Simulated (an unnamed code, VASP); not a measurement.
# Cross-check of Cu3Ni2 (Ni-Cu-Cu-Cu-Ni stack, (111) layers) between VASP and the unnamed code, part 3 of 3

Wanted: the spread between two codes on one cell, functional and k mesh. The cell is taken from a series of runs on this material, whose earlier steps may have relaxed, scaled, displaced or heated it; both programs get it as it stands.

VASP 6.6.1 and the unnamed code.

So far: The starting structure; the unnamed code: zone-centre phonons, PBE; VASP: zone-centre phonons, PBE.

**3. VASP: zone-centre phonons, PBE (continued)**

Level of this step: PBE, no spin polarisation; plane waves and PAW (Ni, Cu) (VASP).

Numbers of over 12 decimals in the logs are rounded to 6 here.

From OUTCAR (step 3):

```text
ion  position               nearest neighbor table
   1  0.000  0.000  0.135-   3 2.51   3 2.51   3 2.51
   2  0.333  0.667  0.343-   5 2.51   5 2.51   5 2.51
   3  0.333  0.667  0.186-   1 2.51   1 2.51   1 2.51   4 2.58   4 2.58   4 2.58
   4  0.667  0.333  0.239-   3 2.58   5 2.58   3 2.58   5 2.58   5 2.58   3 2.58
   5  0.000  0.000  0.292-   2 2.51   2 2.51   2 2.51   4 2.58   4 2.58   4 2.58

  LATTYP: Found a hexagonal cell.
 ALAT       =     2.4873045974
 C/A-ratio  =    16.2721837725

 Subroutine GETGRP returns: Found 12 space group operations
 (whereof  6 operations were pure point group operations)

The static configuration has the point symmetry C_3v.
 The point group associated with its full space group is D_3d.

 Found     10 irreducible k-points:

   k-points           NKPTS =     10   k-points in BZ     NKDIM =     10   number of bands    NBANDS=     32

   dimension x,y,z NGX =    20 NGY =   20 NGZ =  324
   dimension x,y,z NGXF=    40 NGYF=   40 NGZF=  648

   ENCUT  =  600.0 eV  44.10 Ry    6.64 a.u.   4.97  4.97 80.84*2*pi/ulx,y,z

   NELECT =      53.0000    total number of electrons

 k-points in reciprocal lattice and weights: Automatic mesh
   0.00000000  0.00000000  0.00000000       0.016
   0.12500000  0.00000000  0.00000000       0.094
   0.25000000  0.00000000  0.00000000       0.094
   0.37500000  0.00000000  0.00000000       0.094
   0.50000000  0.00000000  0.00000000       0.047
   0.12500000  0.12500000  0.00000000       0.094
   0.25000000  0.12500000  0.00000000       0.188
   0.37500000  0.12500000  0.00000000       0.188
   0.25000000  0.25000000  0.00000000       0.094
   0.37500000  0.25000000  0.00000000       0.094

 dipolmoment           0.000000      0.000000     -0.000006 electrons x Angstroem

 average (electrostatic) potential at core
       1 -92.5034       2 -92.5036       3 -72.9105       4 -73.1561       5 -72.9106

  Total        0.1909495      0.1909495      0.2498083      0.0000000      0.0000000      0.0000000
  in kB        1.4108008      1.4108008      1.8456702      0.0000000      0.0000000      0.0000000
  external PRESSURE =       1.5557572 kB  Pullay stress =       0.0000000 kB

  energy-cutoff  :      600.00
  volume of cell :      216.85
      direct lattice vectors                 reciprocal lattice vectors
     2.487304597  0.000000000  0.000000000     0.402041632  0.232118845  0.000000000
    -1.243652299  2.154068968  0.000000000     0.000000000  0.464237689  0.000000000
     0.000000000  0.000000000 40.473877507     0.000000000  0.000000000  0.024707294

 POSITION                                       TOTAL-FORCE (eV/Angst)
 -----------------------------------------------------------------------------------
      0.00000      0.00000      5.47140        -0.000000      0.000000     -0.003337
     -0.00000      1.43605     13.86554         0.000000     -0.000000      0.003337
     -0.00000      1.43605      7.52750        -0.000000      0.000000     -0.056204
      1.24365      0.71802      9.66847         0.000000      0.000000      0.000000
      0.00000      0.00000     11.80944        -0.000000      0.000000      0.056204
 -----------------------------------------------------------------------------------
    total drift:                                0.000001     -0.000001     -0.001027

 Eigenvectors and eigenvalues of the dynamical matrix
 ----------------------------------------------------

   1 f  =    7.562835 THz    47.518693 2PiTHz  252.269019 cm-1    31.277358 meV
             X         Y         Z           dx          dy          dz
      0.000000  0.000000  5.471401    -0.000000    0.000000   -0.368761
     -0.000000  1.436046 13.865539    -0.000000   -0.000000   -0.368761
     -0.000000  1.436046  7.527505     0.000000   -0.000000    0.477033
      1.243652  0.718023  9.668470    -0.000000   -0.000000   -0.522407
      0.000000  0.000000 11.809435     0.000000    0.000000    0.477033

   2 f  =    6.984744 THz    43.886441 2PiTHz  232.985983 cm-1    28.886567 meV
             X         Y         Z           dx          dy          dz
      0.000000  0.000000  5.471401    -0.000000    0.000000   -0.417847
     -0.000000  1.436046 13.865539    -0.000000   -0.000000    0.417847
     -0.000000  1.436046  7.527505     0.000000   -0.000000    0.570442
      1.243652  0.718023  9.668470    -0.000000   -0.000000   -0.000000
      0.000000  0.000000 11.809435     0.000000    0.000000   -0.570442

   3 f  =    5.317697 THz    33.412073 2PiTHz  177.379265 cm-1    21.992216 meV
             X         Y         Z           dx          dy          dz
      0.000000  0.000000  5.471401     0.000000    0.000000    0.550512
     -0.000000  1.436046 13.865539     0.000000   -0.000000    0.550512
     -0.000000  1.436046  7.527505    -0.000000   -0.000000    0.088883
      1.243652  0.718023  9.668470     0.000000    0.000000   -0.614875
      0.000000  0.000000 11.809435    -0.000000   -0.000000    0.088883

   4 f  =    3.146368 THz    19.769215 2PiTHz  104.951549 cm-1    13.012328 meV
             X         Y         Z           dx          dy          dz
      0.000000  0.000000  5.471401    -0.000001   -0.283294   -0.000000
     -0.000000  1.436046 13.865539    -0.000001   -0.283294    0.000000
     -0.000000  1.436046  7.527505     0.000001    0.531563   -0.000000
      1.243652  0.718023  9.668470    -0.000001   -0.523802   -0.000000
      0.000000  0.000000 11.809435     0.000001    0.531563    0.000000

   5 f  =    3.146368 THz    19.769215 2PiTHz  104.951549 cm-1    13.012328 meV
             X         Y         Z           dx          dy          dz
      0.000000  0.000000  5.471401     0.283294   -0.000001    0.000000
     -0.000000  1.436046 13.865539     0.283294   -0.000001   -0.000000
     -0.000000  1.436046  7.527505    -0.531563    0.000001    0.000000
      1.243652  0.718023  9.668470     0.523802   -0.000001    0.000000
      0.000000  0.000000 11.809435    -0.531563    0.000001   -0.000000

   6 f  =    2.888361 THz    18.148107 2PiTHz   96.345352 cm-1    11.945296 meV
             X         Y         Z           dx          dy          dz
      0.000000  0.000000  5.471401    -0.000049    0.423593   -0.000000
     -0.000000  1.436046 13.865539     0.000049   -0.423593    0.000000
     -0.000000  1.436046  7.527505     0.000065   -0.566188   -0.000000
      1.243652  0.718023  9.668470    -0.000000   -0.000000   -0.000000
      0.000000  0.000000 11.809435    -0.000065    0.566188    0.000000

   7 f  =    2.888361 THz    18.148107 2PiTHz   96.345352 cm-1    11.945296 meV
             X         Y         Z           dx          dy          dz
      0.000000  0.000000  5.471401     0.423593    0.000049   -0.000000
     -0.000000  1.436046 13.865539    -0.423593   -0.000049    0.000000
     -0.000000  1.436046  7.527505    -0.566188   -0.000065   -0.000000
      1.243652  0.718023  9.668470     0.000000   -0.000000   -0.000000
      0.000000  0.000000 11.809435     0.566188    0.000065    0.000000

   8 f  =    2.545679 THz    15.994973 2PiTHz   84.914712 cm-1    10.528078 meV
             X         Y         Z           dx          dy          dz
      0.000000  0.000000  5.471401     0.000000    0.000000    0.570442
     -0.000000  1.436046 13.865539    -0.000000   -0.000000   -0.570442
     -0.000000  1.436046  7.527505    -0.000000   -0.000000    0.417847
      1.243652  0.718023  9.668470    -0.000000   -0.000000   -0.000000
      0.000000  0.000000 11.809435     0.000000    0.000000   -0.417847

   9 f  =    2.117931 THz    13.307351 2PiTHz   70.646566 cm-1     8.759054 meV
             X         Y         Z           dx          dy          dz
      0.000000  0.000000  5.471401    -0.000016    0.485153    0.000000
     -0.000000  1.436046 13.865539    -0.000016    0.485153    0.000000
     -0.000000  1.436046  7.527505     0.000003   -0.093861    0.000000
      1.243652  0.718023  9.668470     0.000024   -0.715286   -0.000000
      0.000000  0.000000 11.809435     0.000003   -0.093861   -0.000000

  10 f  =    2.117931 THz    13.307351 2PiTHz   70.646566 cm-1     8.759054 meV
             X         Y         Z           dx          dy          dz
      0.000000  0.000000  5.471401     0.485153    0.000016   -0.000000
     -0.000000  1.436046 13.865539     0.485153    0.000016    0.000000
     -0.000000  1.436046  7.527505    -0.093861   -0.000003   -0.000000
      1.243652  0.718023  9.668470    -0.715286   -0.000024   -0.000000
      0.000000  0.000000 11.809435    -0.093861   -0.000003    0.000000

  11 f  =    1.159087 THz     7.282758 2PiTHz   38.662976 cm-1     4.793596 meV
             X         Y         Z           dx          dy          dz
      0.000000  0.000000  5.471401     0.000040   -0.566188    0.000000
     -0.000000  1.436046 13.865539    -0.000040    0.566188   -0.000000
     -0.000000  1.436046  7.527505     0.000030   -0.423593    0.000000
      1.243652  0.718023  9.668470     0.000000   -0.000000   -0.000000
      0.000000  0.000000 11.809435    -0.000030    0.423593   -0.000000

  12 f  =    1.159087 THz     7.282758 2PiTHz   38.662976 cm-1     4.793596 meV
             X         Y         Z           dx          dy          dz
      0.000000  0.000000  5.471401     0.566188    0.000040   -0.000000
     -0.000000  1.436046 13.865539    -0.566188   -0.000040    0.000000
     -0.000000  1.436046  7.527505     0.423593    0.000030   -0.000000
      1.243652  0.718023  9.668470    -0.000000    0.000000    0.000000
      0.000000  0.000000 11.809435    -0.423593   -0.000030    0.000000

  13 f/i=    0.029320 THz     0.184222 2PiTHz    0.978005 cm-1     0.121257 meV
             X         Y         Z           dx          dy          dz
      0.000000  0.000000  5.471401    -0.429270   -0.009928   -0.000000
     -0.000000  1.436046 13.865539    -0.429270   -0.009928    0.000000
     -0.000000  1.436046  7.527505    -0.456639   -0.010561   -0.000000
      1.243652  0.718023  9.668470    -0.462474   -0.010696   -0.000000
      0.000000  0.000000 11.809435    -0.456639   -0.010561    0.000000

  14 f/i=    0.029320 THz     0.184222 2PiTHz    0.978005 cm-1     0.121257 meV
             X         Y         Z           dx          dy          dz
      0.000000  0.000000  5.471401    -0.009928    0.429270    0.000000
     -0.000000  1.436046 13.865539    -0.009928    0.429270   -0.000000
     -0.000000  1.436046  7.527505    -0.010561    0.456639   -0.000000
      1.243652  0.718023  9.668470    -0.010696    0.462474   -0.000000
      0.000000  0.000000 11.809435    -0.010561    0.456639   -0.000000

  15 f/i=    1.867876 THz    11.736213 2PiTHz   62.305645 cm-1     7.724912 meV
             X         Y         Z           dx          dy          dz
      0.000000  0.000000  5.471401    -0.000000   -0.000000   -0.246883
     -0.000000  1.436046 13.865539    -0.000000   -0.000000   -0.246883
     -0.000000  1.436046  7.527505    -0.000000   -0.000000   -0.514334
      1.243652  0.718023  9.668470    -0.000000   -0.000000   -0.590778
      0.000000  0.000000 11.809435    -0.000000   -0.000000   -0.514334

 ELASTIC MODULI CONTR FROM IONIC RELAXATION (kBar)
 Direction    XX          YY          ZZ          XY          YZ          ZX
 --------------------------------------------------------------------------------
 XX      -19844.8807 -19779.7166 -18172.2096     -0.0000     81.1343     -0.0000
 YY      -19779.7166 -19844.8807 -18172.2096     -0.0000    -81.1343     -0.0000
 ZZ      -18172.2096 -18172.2096 -16712.9595     -0.0000     -0.0000     -0.0000
 XY          -0.0000     -0.0000     -0.0000    -32.5820      0.0000     -9.9469
 YZ          81.1343    -81.1343     -0.0000      0.0000   -214.9163      0.0000
 ZX          -0.0000     -0.0000     -0.0000     -9.9469      0.0000     -5.8787
 --------------------------------------------------------------------------------

 vacuum level on the upper side and lower side of the slab         3.551         3.552
```

This run has no spin polarisation, so a moment on Ni, if there is one, isn't seen. Its electron count is odd, so without a moment it is a metal by construction. Energies printed during the response cycles are not total energies of the cell.

**4. Differences**

Known differences besides the potentials themselves: the unnamed code cuts the interaction across the vacuum, VASP repeats the sheet with a dipole correction (LDIPOL); VASP's run holds the zone centre alone; the data sets hold 93 valence electrons in the unnamed code (on its PAW soft_1 files) and 53 in VASP; the cutoff is 420 eV in the unnamed code and 600 eV in VASP. Total energies have different zeros and are not compared.

Both answers:

| quantity | unnamed code | VASP | difference |
| --- | --- | --- | --- |
| frequency 1 of the sorted lists (cm⁻¹) | 0.0 | -62.3 | +62.3 |

That frequency is where the two lists differ most. Here are all the zone-centre modes by rising frequency (cm⁻¹; imaginary ones negative). Three are rigid translations and should lie at zero:

| program | modes |
| --- | --- |
| unnamed code | 0.0, 0.0, 0.0, 34.0, 34.0, 69.1, 69.1, 84.6, 95.5, 95.5, 104.3, 104.3, 169.0, 232.9, 250.2 |
| VASP | -62.3, -1.0, -1.0, 38.7, 38.7, 70.6, 70.6, 84.9, 96.3, 96.3, 105.0, 105.0, 177.4, 233.0, 252.3 |

Not compared: the zone-centre modes one by one (VASP has an acoustic mode far from zero). Where the cell holds vacuum, a pressure given here is an average over it and none of the material.

**5. What came out**

```
difference in frequency 1 of the sorted lists (zone-centre phonons, PBE) : 62 cm⁻¹
```

What this shows: The difference in frequency 1 of the sorted lists is 62 cm⁻¹ (zone-centre phonons, PBE). The data sets hold unlike numbers of valence electrons (93 in the unnamed code and 53 in VASP), so part of the differences may come from the potentials. What causes the difference of the zone-centre phonons, PBE pair stays open here. How closely two codes agree says nothing of how well the functional describes the real material.

**Rerun: the dipole correction in a response run**

The input of VASP's phonon run of Cu3Ni2 at PBE combines linear response (IBRION = 8) with the dipole correction (LDIPOL). VASP doesn't warn of that, but in this version the combination can spoil the modes that move atoms along the normal. The modes show it: a free slab can be moved in any direction at no cost, so three of them must be zero, yet only two lie within 10 cm⁻¹ of zero.

The rerun leaves the dipole correction out. Changes to INCAR:

```diff
-LDIPOL = .TRUE.
-IDIPOL = 3
-DIPOL = 0.5 0.5 0.239
-LVHAR = .TRUE.
```

The runs of the test:

| run | LDIPOL |
| --- | --- |
| first run | on |
| rerun | off |
| finite displacements | on |

The modes in cm⁻¹, with imaginary ones negative and each column sorted, so that a row need not be the same vibration throughout:

| no. | first run | rerun | finite displacements | unnamed code, unchanged |
| --- | --- | --- | --- | --- |
| 1 | -62.3 | -1.0 | -0.5 | 0.0 |
| 2 | -1.0 | -1.0 | -0.5 | 0.0 |
| 3 | -1.0 | -0.5 | -0.2 | 0.0 |
| 4 | 38.7 | 38.7 | 36.2 | 34.0 |
| 5 | 38.7 | 38.7 | 36.2 | 34.0 |
| 6 | 70.6 | 70.7 | 69.5 | 69.1 |
| 7 | 70.6 | 70.7 | 69.5 | 69.1 |
| 8 | 84.9 | 85.8 | 85.3 | 84.6 |
| 9 | 96.3 | 96.3 | 95.7 | 95.5 |
| 10 | 96.3 | 96.3 | 95.7 | 95.5 |
| 11 | 105.0 | 104.9 | 104.5 | 104.3 |
| 12 | 105.0 | 104.9 | 104.5 | 104.3 |
| 13 | 177.4 | 169.3 | 169.2 | 169.0 |
| 14 | 233.0 | 232.8 | 232.8 | 232.9 |
| 15 | 252.3 | 250.4 | 250.5 | 250.2 |

Finite displacements (IBRION = 6) are an independent check, and do work with the dipole correction. Row by row, the rerun and that check differ by at most 2.5 cm⁻¹. The first run was on 2 MPI ranks of Intel Xeon Platinum 8175M at 2.50GHz (Skylake/Cascade Lake), shared host. The new runs used another build of VASP 6.6.1, on 8 MPI ranks of AMD EPYC (Zen 4) in a virtual machine, shared host.

Row by row, the first run and the rerun differ most at no. 1 (-62.3 against -1.0 cm⁻¹) and no. 13 (177.4 against 169.3 cm⁻¹). Row by row, the rerun and the unnamed code differ by at most 4.7 cm⁻¹. These values supersede the first ones. Other numbers and conclusions above still rest on the first settings, and may be off too.

[Lines on the potential files, build, host, timing and source positions are cut from VASP's logs without a mark.]

[Logs are printed without paths, hosts, clocks, repeated set-up lines and the standing remarks that a program may print on its own settings, such as how far it seeks lower states.]

[Hosts, paths, dates, database ids (printed as entryN), source tags and the programs' standing remarks are cut or masked in the printed files.]

[VASP runs that did not converge can be left out without a line of their own.]
